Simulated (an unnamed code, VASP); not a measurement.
# ZnPS3: VASP beside the unnamed code, part 2 of 2

One calculation is typed for both programs; each brings its own data sets. How far apart do they land? The cell is taken from a series of runs on this material, whose earlier steps may have relaxed, scaled, displaced or heated it; both programs get it as it stands.

VASP 6.6.1 and the unnamed code.

So far: The starting structure; the unnamed code: G0W0 gap, LDA.

## 3. VASP: G0W0 gap, LDA

Level of this step: G0W0 on LDA; plane waves and PAW (Zn_sv_GW, P_GW, S_GW) (VASP).

The same cell, functional (in two slightly different forms) and mesh now go to VASP, with its own data sets.

Lines of VASP's logs that name or quote its potential files are left out.

The run reads the wave functions of an earlier VASP run, which isn't shown here.

The input, INCAR:

```
SYSTEM = ZnPS3
PREC = Accurate
ENCUT = 430
ISMEAR = 0
SIGMA = 0.01
LREAL = .FALSE.
GGA = CA
NBANDS = 408
ALGO = EVGW0
NELMGW = 1
ENCUTGW = 90
NOMEGA = 64
PRECFOCK = Fast
NBANDSGW = 56
LWAVE = .FALSE.
LCHARG = .FALSE.
```

The input, POSCAR:

```
ZnPS3
1.0
    2.9240690911     -5.0688577610      0.0003371582
    2.9240690911      5.0688577610      0.0003371582
   -1.9310533625      0.0000000000      6.3013118549
Zn P S
2 2 6
Direct
    0.6674069794      0.3325930206      0.0000000000
    0.3325930206      0.6674069794      0.0000000000
    0.9420055719      0.9420055719      0.8265363257
    0.0579944281      0.0579944281      0.1734636743
    0.5801601651      0.9164309796      0.7487702062
    0.0835690204      0.4198398349      0.2512297938
    0.7466137585      0.7466137585      0.2506205515
    0.2533862415      0.2533862415      0.7493794485
    0.4198398349      0.0835690204      0.2512297938
    0.9164309796      0.5801601651      0.7487702062
```

The input, KPOINTS:

```
Automatic mesh
0
Gamma
4 4 2
0 0 0
```

The projector-augmented-wave data sets are Zn_sv_GW, P_GW and S_GW (LDA family, release 64).

Run with:

```sh
mpirun -np 8 vasp_std
```

Numbers of over 12 decimals in the logs are rounded to 6 here.

The log of the run:

```text
[banner, memory and clock lines left out]
running    8 mpi-ranks, on    1 nodes
 distrk:  each k-point on    8 cores,    1 groups
 distr:  one band on    1 cores,    8 groups

 POSCAR found type information on POSCAR ZnP S
 POSCAR found :  3 types and      10 ions
|                                                                             |
|           W    W    AA    RRRRR   N    N  II  N    N   GGGG   !!!           |
|           W    W   A  A   R    R  NN   N  II  NN   N  G    G  !!!           |
|           W    W  A    A  R    R  N N  N  II  N N  N  G       !!!           |
|           W WW W  AAAAAA  RRRRR   N  N N  II  N  N N  G  GGG   !            |
|           WW  WW  A    A  R   R   N   NN  II  N   NN  G    G                |
|           W    W  A    A  R    R  N    N  II  N    N   GGGG   !!!           |
|                                                                             |
|     For optimal performance we recommend to set                             |
|       NCORE = 2 up to number-of-cores-per-socket                            |
|     NCORE specifies how many cores store one orbital (NPAR=cpu/NCORE).      |
|     This setting can greatly improve the performance of VASP for DFT.       |
|     The default, NCORE=1 might be grossly inefficient on modern             |
|     multi-core architectures or massively parallel machines. Do your [...]  |
|     Unfortunately you need to use the default for GW and RPA                |
|     calculations (for HF NCORE is supported but not extensively tested      |
|     yet).                                                                   |
|                                                                             |

|                                                                             |
|           W    W    AA    RRRRR   N    N  II  N    N   GGGG   !!!           |
|           W    W   A  A   R    R  NN   N  II  NN   N  G    G  !!!           |
|           W    W  A    A  R    R  N N  N  II  N N  N  G       !!!           |
|           W WW W  AAAAAA  RRRRR   N  N N  II  N  N N  G  GGG   !            |
|           WW  WW  A    A  R   R   N   NN  II  N   NN  G    G                |
|           W    W  A    A  R    R  N    N  II  N    N   GGGG   !!!           |
|                                                                             |
|     The default for ENCUTGWSOFT is different in this version of VASP.       |
|     please manually set ENCUTGWSOFT =90 in the INCAR file.                  |
|                                                                             |

 LDA part: xc-table for (Slater(with rela. corr.)+CA(PZ))
 , standard interpolation
 found WAVECAR, reading the header
 POSCAR, INCAR and KPOINTS ok, starting setup
 FFT: planning ... GRIDC
 FFT: planning ... GRID_SOFT
 FFT: planning ... GRID
 reading WAVECAR
 the WAVECAR file was read successfully
 initial charge from wavefunction

 The Fermi energy was updated, please check that it is located mid-gap
 values below the HOMO (VB) or above the LUMO (CB) will cause erroneous energies
 E-fermi :   5.3739

 calculate exact exchange contribution
 the WAVEDER file was read successfully
|                                                                             |
|           W    W    AA    RRRRR   N    N  II  N    N   GGGG   !!!           |
|           W    W   A  A   R    R  NN   N  II  NN   N  G    G  !!!           |
|           W    W  A    A  R    R  N N  N  II  N N  N  G       !!!           |
|           W WW W  AAAAAA  RRRRR   N  N N  II  N  N N  G  GGG   !            |
|           WW  WW  A    A  R   R   N   NN  II  N   NN  G    G                |
|           W    W  A    A  R    R  N    N  II  N    N   GGGG   !!!           |
|                                                                             |
|     Automatic setting of frequency mesh for GW failed. Frequency mesh       |
|     properly not suitable for determining QP energies. Consider             |
|     increasing number of kpoints.                                           |
|                                                                             |

energies w=
    0.000    0.000    1.309    0.000    2.615    0.000    3.915    0.000
    5.208    0.000    6.491    0.000    7.762    0.000    9.020    0.000
   10.262    0.000   11.489    0.000   12.701    0.000   13.896    0.000
   15.075    0.000   16.239    0.000   17.389    0.000   18.525    0.000
   19.649    0.000   20.762    0.000   21.865    0.000   22.961    0.000
   24.052    0.000   25.138    0.000   26.223    0.000   27.308    0.000
   28.396    0.000   29.490    0.000   30.590    0.000   31.702    0.000
   32.826    0.000   33.967    0.000   35.127    0.000   36.311    0.000
   37.521    0.000   38.763    0.000   40.040    0.000   41.359    0.000
   42.724    0.000   44.141    0.000   45.619    0.000   47.164    0.000
   48.786    0.000   50.495    0.000   52.303    0.000   54.224    0.000
   56.273    0.000   58.469    0.000   60.834    0.000   63.395    0.000
   66.181    0.000   69.232    0.000   72.592    0.000   76.318    0.000
   80.481    0.000   85.167    0.000   90.491    0.000   96.598    0.000
  103.681    0.000  111.998    0.000  121.907    0.000  133.914    0.000
  148.763    0.000  167.587    0.000  192.208    0.000  225.753    0.000
 responsefunction array rank=     376
 LDA part: xc-table for (Slater(with rela. corr.)+CA(PZ))
 , standard interpolation

 allocating   8 responsefunctions rank=   376
 shmem allocating  64 responsefunctions rank=   376
 response function shared by NCSHMEM nodes    1
 Doing            8  frequencies on each core in blocks of           64
NQ=   1    0.0000    0.0000    0.0000,
|.........|.........|.........|.........|.........|.........|.........|.........
 performed       1644000 updates of chi_q(r,r)
[... 12 lines left out ...]
 total number of BLAS operations       8395.85 Gflops
NQ=   5    0.5000    0.2500   -0.0000,
|.........|.........|.........|.........|.........|.........|.........|.........
 performed      10595000 updates of chi_q(r,r)
 total number of BLAS operations      10868.84 Gflops
NQ=   6   -0.2500    0.2500    0.0000,
|.........|.........|.........|.........|.........|.........|.........|.........
 performed      12604000 updates of chi_q(r,r)
 total number of BLAS operations      12999.15 Gflops
NQ=   7    0.5000    0.5000   -0.0000,
|.........|.........|.........|.........|.........|.........|.........|.........
 performed      14248000 updates of chi_q(r,r)
 total number of BLAS operations      14610.49 Gflops
NQ=   8    0.0000    0.0000    0.5000,
|.........|.........|.........|.........|.........|.........|.........|.........
 performed      15892000 updates of chi_q(r,r)
 total number of BLAS operations      16450.39 Gflops
NQ=   9    0.2500    0.0000    0.5000,
|.........|.........|.........|.........|.........|.........|.........|.........
 performed      18358000 updates of chi_q(r,r)
 total number of BLAS operations      19137.39 Gflops
NQ=  10    0.5000    0.0000    0.5000,
|.........|.........|.........|.........|.........|.........|.........|.........
 performed      20276000 updates of chi_q(r,r)
 total number of BLAS operations      21170.84 Gflops
NQ=  11    0.2500    0.2500    0.5000,
|.........|.........|.........|.........|.........|.........|.........|.........
 performed      22377000 updates of chi_q(r,r)
 total number of BLAS operations      23325.20 Gflops
NQ=  12    0.5000    0.2500    0.5000,
|.........|.........|.........|.........|.........|.........|.........|.........
 performed      24843000 updates of chi_q(r,r)
 total number of BLAS operations      25840.29 Gflops
NQ=  13   -0.2500    0.2500    0.5000,
|.........|.........|.........|.........|.........|.........|.........|.........
 performed      26852000 updates of chi_q(r,r)
 total number of BLAS operations      27994.08 Gflops
NQ=  14    0.5000    0.5000    0.5000,
|.........|.........|.........|.........|.........|.........|.........|.........
 performed      28496000 updates of chi_q(r,r)
 total number of BLAS operations      29756.10 Gflops
 resolving degeneracies of screened two electron integrals

 calculate QP shifts <psi_nk| G(iteration)W_0 |psi_nk>: iteration 1
 entering main loop
```

OUTCAR, selected parts (step 3):

```text
ion  position               nearest neighbor table
   1  0.667  0.333  0.000-   9 2.50  10 2.50   5 2.50   6 2.50   7 2.51   8 2.51
   2  0.333  0.667  0.000-   5 2.50   6 2.50   9 2.50  10 2.50   7 2.51   8 2.51
   3  0.942  0.942  0.827-   5 2.03  10 2.03   8 2.03   4 2.19
   4  0.058  0.058  0.173-   6 2.03   9 2.03   7 2.03   3 2.19
   5  0.580  0.916  0.749-   3 2.03   2 2.50   1 2.50
   6  0.084  0.420  0.251-   4 2.03   2 2.50   1 2.50
   7  0.747  0.747  0.251-   4 2.03   2 2.51   1 2.51
   8  0.253  0.253  0.749-   3 2.03   2 2.51   1 2.51
   9  0.420  0.084  0.251-   4 2.03   1 2.50   2 2.50
  10  0.916  0.580  0.749-   3 2.03   1 2.50   2 2.50

  LATTYP: Found a base centered monoclinic cell.
 ALAT       =     5.8481382211
 B/A-ratio  =     1.7334945138
 C/A-ratio  =     1.1269503294
 COS(beta)  =    -0.2928926223

 Subroutine GETGRP returns: Found  4 space group operations
 (whereof  4 operations were pure point group operations)

The static configuration has the point symmetry C_2h.

 Found     14 irreducible k-points:

   k-points           NKPTS =     14   k-points in BZ     NKDIM =     32   number of bands    NBANDS=    408

   dimension x,y,z NGX =    40 NGY =   40 NGZ =   48
   dimension x,y,z NGXF=    80 NGYF=   80 NGZF=   96

   ENCUT  =  430.0 eV  31.60 Ry    5.62 a.u.   9.89  9.89 11.14*2*pi/ulx,y,z

   NELECT =      86.0000    total number of electrons

  energy-cutoff  :      430.00
  volume of cell :      186.80
      direct lattice vectors                 reciprocal lattice vectors
     2.924069091 -5.068857761  0.000337158     0.170988550 -0.098641553  0.052399885
     2.924069091  5.068857761  0.000337158     0.170988550  0.098641553  0.052399885
    -1.931053362  0.000000000  6.301311855    -0.000018298  0.000000000  0.158691506

 k-points in reciprocal lattice and weights: Automatic mesh
   0.00000000  0.00000000  0.00000000       0.031
   0.25000000  0.00000000 -0.00000000       0.125
   0.50000000  0.00000000 -0.00000000       0.062
   0.25000000  0.25000000 -0.00000000       0.062
   0.50000000  0.25000000 -0.00000000       0.125
  -0.25000000  0.25000000  0.00000000       0.062
   0.50000000  0.50000000 -0.00000000       0.031
   0.00000000  0.00000000  0.50000000       0.031
   0.25000000  0.00000000  0.50000000       0.125
[...]
-0.25000000  0.25000000  0.50000000       0.062
   0.50000000  0.50000000  0.50000000       0.031

 E-fermi :   5.3739

 QP shifts <psi_nk| G(iteration)W_0 |psi_nk>: iteration 1
 for sc-GW calculations column KS-energies equals QP-energies in previous step
 and V_xc(KS)=  KS-energies - (<T + V_ion + V_H > + <T+V_H+V_ion>^1  + <V_x>^1)
 k-point   1 :       0.0000    0.0000    0.0000
  band No.  KS-energies  QP-energies   sigma(KS)   V_xc(KS)     V^pw_x(r,r')   Z            occupation Imag(sigma)
    ...
     40       3.4306       2.9756     -14.3158     -13.7315     -16.2721       0.7787       2.0000       0.3884
     41       3.5154       3.0435     -14.4286     -13.8223     -16.4351       0.7783       2.0000       0.3941
     42       3.9317       3.4230     -15.5723     -14.9200     -17.6342       0.7798       2.0000       0.3679
     43       3.9816       3.4749     -15.6292     -14.9795     -17.6768       0.7798       2.0000       0.3650
     44       6.4557       7.4956     -11.5622     -12.8655      -7.9204       0.7978       0.0000      -0.3594
     45       7.5665       8.6783     -11.3914     -12.7988      -7.4886       0.7900       0.0000      -0.4348
     46       7.6628       8.6565     -10.6648     -11.9113      -6.8785       0.7972       0.0000      -0.4057
     47       7.9790       8.9841     -10.7861     -12.0559      -6.8414       0.7915       0.0000      -0.4410
    ...

 k-point   2 :       0.2500    0.0000   -0.0000
  band No.  KS-energies  QP-energies   sigma(KS)   V_xc(KS)     V^pw_x(r,r')   Z            occupation Imag(sigma)
    ...
     40       3.2803       2.7174     -14.9497     -14.2254     -17.1526       0.7772       2.0000       0.4142
     41       3.4144       2.8394     -15.1096     -14.3691     -17.3374       0.7765       2.0000       0.4136
     42       3.5165       2.9966     -14.6673     -13.9992     -16.7623       0.7782       2.0000       0.4023
     43       3.7472       3.2338     -15.3530     -14.6943     -17.4054       0.7794       2.0000       0.3739
     44       7.2640       8.3314     -11.7989     -13.1518      -8.0393       0.7890       0.0000      -0.4074
     45       7.7156       8.7253     -11.1107     -12.3885      -7.2324       0.7902       0.0000      -0.4392
     46       7.8810       8.9499     -11.2366     -12.5913      -7.3969       0.7891       0.0000      -0.4345
     47       7.9604       9.0365     -11.7712     -13.1221      -8.0369       0.7966       0.0000      -0.3965
    ...

 k-point   3 :       0.5000    0.0000   -0.0000
  band No.  KS-energies  QP-energies   sigma(KS)   V_xc(KS)     V^pw_x(r,r')   Z            occupation Imag(sigma)
    ...
     40       3.1823       2.6462     -14.5926     -13.9035     -16.7285       0.7778       2.0000       0.4170
     41       3.2756       2.7163     -15.0888     -14.3675     -17.3244       0.7754       2.0000       0.4213
     42       3.6999       3.1848     -14.9014     -14.2412     -16.8983       0.7803       2.0000       0.3727
     43       4.1061       3.5769     -15.3696     -14.6886     -17.4935       0.7772       2.0000       0.3787
     44       7.0566       8.0529     -11.2968     -12.5417      -7.6704       0.8004       0.0000      -0.3680
     45       7.2749       8.3055     -11.1175     -12.4223      -7.4110       0.7898       0.0000      -0.4129
     46       7.6402       8.5717     -10.9425     -12.1141      -7.2352       0.7950       0.0000      -0.4064
     47       7.6818       8.7592     -11.8187     -13.1856      -7.9878       0.7882       0.0000      -0.4363
    ...

 k-point   4 :       0.2500    0.2500   -0.0000
  band No.  KS-energies  QP-energies   sigma(KS)   V_xc(KS)     V^pw_x(r,r')   Z            occupation Imag(sigma)
    ...
     40       3.2881       2.7153     -14.6804     -13.9424     -16.9176       0.7761       2.0000       0.4257
     41       3.4289       2.9424     -14.5251     -13.9008     -16.4527       0.7792       2.0000       0.3800
     42       3.5332       2.9861     -15.3267     -14.6240     -17.4976       0.7785       2.0000       0.3961
     43       4.0951       3.5719     -15.2198     -14.5468     -17.3144       0.7774       2.0000       0.3778
     44       6.8736       7.8679     -10.8951     -12.1469      -7.2495       0.7943       0.0000      -0.3896
     45       7.0115       7.9948     -11.3197     -12.5610      -7.6239       0.7922       0.0000      -0.4019
     46       7.3187       8.3645     -11.5117     -12.8228      -7.8347       0.7976       0.0000      -0.3734
     47       7.7486       8.7430     -11.1630     -12.4139      -7.4017       0.7950       0.0000      -0.4103
    ...

[... 4 further parts left out ...]
```

## 4. Differences

Known differences besides the potentials themselves: the two LDA forms differ slightly; fixed occupations in the unnamed code, narrow Gaussian smearing in VASP; the data sets hold 70 valence electrons in the unnamed code (on its default PAW (the set named soft_2) files) and 86 in VASP; the cutoff is 420 eV in the unnamed code and 430 eV in VASP; VASP's log shows a relativistic correction to its local exchange, the unnamed code's none; the unnamed code integrates over frequency by contour deformation, VASP on a grid of NOMEGA points; the unnamed code's G0W0 levels solve the quasiparticle equation, VASP's are linearised. Total energies have different zeros and are not compared.

The two programs side by side:

```csv
quantity,unnamed code,VASP,difference
G0W0 gap on the mesh (eV),3.43,3.72,-0.29
Kohn-Sham gap under it (eV),2.15,2.16,-0.02
```

VASP's log warns that its frequency grid doesn't suit quasiparticle energies on this mesh.

## 5. Results

| Quantity | Value |
| --- | --- |
| difference in G0W0 gap on the mesh (G0W0 gap, LDA) | -0.29 eV |

The difference in G0W0 gap on the mesh is -0.29 eV (G0W0 gap, LDA). The data sets hold unlike numbers of valence electrons (70 in the unnamed code and 86 in VASP), so part of the differences comes from the potentials. Part of the difference in the G0W0 gap can come from VASP's linearised levels. Such differences can come from data sets, numerical settings and the points named under the comparisons, not from the functional's error against experiment.

## A fault in the set-up: too few frequencies

The log of VASP's run of step 3 flags a fault:

```text
 -----------------------------------------------------------------------------
|                                                                             |
|           W    W    AA    RRRRR   N    N  II  N    N   GGGG   !!!           |
|           W    W   A  A   R    R  NN   N  II  NN   N  G    G  !!!           |
|           W    W  A    A  R    R  N N  N  II  N N  N  G       !!!           |
|           W WW W  AAAAAA  RRRRR   N  N N  II  N  N N  G  GGG   !            |
|           WW  WW  A    A  R   R   N   NN  II  N   NN  G    G                |
|           W    W  A    A  R    R  N    N  II  N    N   GGGG   !!!           |
|                                                                             |
|     Automatic setting of frequency mesh for GW failed. Frequency mesh       |
|     properly not suitable for determining QP energies. Consider             |
|     increasing number of kpoints.                                           |
|                                                                             |
 -----------------------------------------------------------------------------
```

NOMEGA = 64 has to cover frequencies up to 226 eV, and near 10 eV its points are 1.24 eV apart. Its first step, 1.31 eV, is too large beside a starting gap of 2.16 eV. The warning suggests more k points, but the grid itself can be refined on the same mesh. Unless CSHIFT is set, fewer frequencies also mean a wider broadening of the response, and a wide broadening shifts the quasiparticle levels.

The rerun takes more frequencies, sets the end of the grid's dense part (OMEGAMAX), and fixes CSHIFT so that grid and broadening can be tested one at a time. After a fresh ground state and empty bands, the GW step runs with these changes:

```diff
-NOMEGA = 64
+NOMEGA = 384
+MAXMEM = 1400
+OMEGAMAX = 30
+CSHIFT = 0.2
```

MAXMEM only caps each rank's memory. Started by `mpirun -np 12 vasp_std`, it gives these band edges in OUTCAR:

```text
 k-point   7 :       0.5000    0.5000    0.0000
  band No.  KS-energies  QP-energies   sigma(KS)   V_xc(KS)     V^pw_x(r,r')   Z            occupation Imag(sigma)
    ...
     43       4.2921       3.9009     -15.4476     -14.9310     -17.7015       0.7573       2.0000       0.0340
    ...
 k-point   1 :       0.0000    0.0000    0.0000
  band No.  KS-energies  QP-energies   sigma(KS)   V_xc(KS)     V^pw_x(r,r')   Z            occupation Imag(sigma)
    ...
     44       6.4557       7.3156     -11.7669     -12.8654      -7.9204       0.7828       0.0000      -0.0374
```

One finer run alone wouldn't show convergence, so it is part of a series:

| run | NOMEGA | OMEGAMAX (eV) | CSHIFT (eV) | spacing near 10 eV (eV) | grid warning | gap (eV) |
| --- | --- | --- | --- | --- | --- | --- |
| first run | 64 | default | default | 1.24 | yes | 3.720 |
| the same again | 64 | default | default | 1.24 | yes | 3.720 |
| test | 192 | 30 | 0.4 | 0.30 | no | 3.426 |
| test | 192 | 30 | 0.2 | 0.30 | no | 3.414 |
| rerun | 384 | 30 | 0.2 | 0.15 | no | 3.415 |

Doubling the grid from 192 to 384 points moves the gap by 1 meV, and the warning is gone. Halving the broadening from 0.4 to 0.2 eV moves it by 12 meV. That leaves about 0.02 eV of doubt from the frequency integration. The first run was on 8 MPI ranks of Intel Xeon 6975P-C (Granite Rapids), shared host. The new runs used another build of VASP 6.6.1, on 12 MPI ranks of AMD EPYC (Zen 3) in a virtual machine, shared host.

The quasiparticle gap on this mesh is 3.41 eV, not 3.72 eV: the first grid put it 0.31 eV (9 %) too high. The GW correction to the starting gap is +1.25 eV in place of +1.56 eV. The smallest direct gap goes from 3.89 to 3.59 eV. Anything else that rests on VASP's first quasiparticle levels still carries the first grid's error. The reruns keep the bands, response cutoff and k mesh of the first, so they say nothing about convergence in those.

Beside the unnamed code, whose run is unchanged:

| quantity (eV) | unnamed code | VASP, first | VASP, rerun | difference, first | difference, rerun |
| --- | --- | --- | --- | --- | --- |
| G0W0 gap | 3.43 | 3.72 | 3.41 | -0.29 | +0.01 |

The two programs' G0W0 gaps were 0.29 eV apart, and now are 0.01 eV apart. Most of the first difference came from VASP's frequency grid.

[Lines on the potential files, build, host, timing and source positions are cut from VASP's logs without a mark.]

[Logs are printed without paths, hosts, clocks, repeated set-up lines and the standing remarks that a program may print on its own settings, such as how far it seeks lower states.]

[Hosts, paths, dates, database ids (printed as entryN), source tags and the programs' standing remarks are cut or masked in the printed files.]
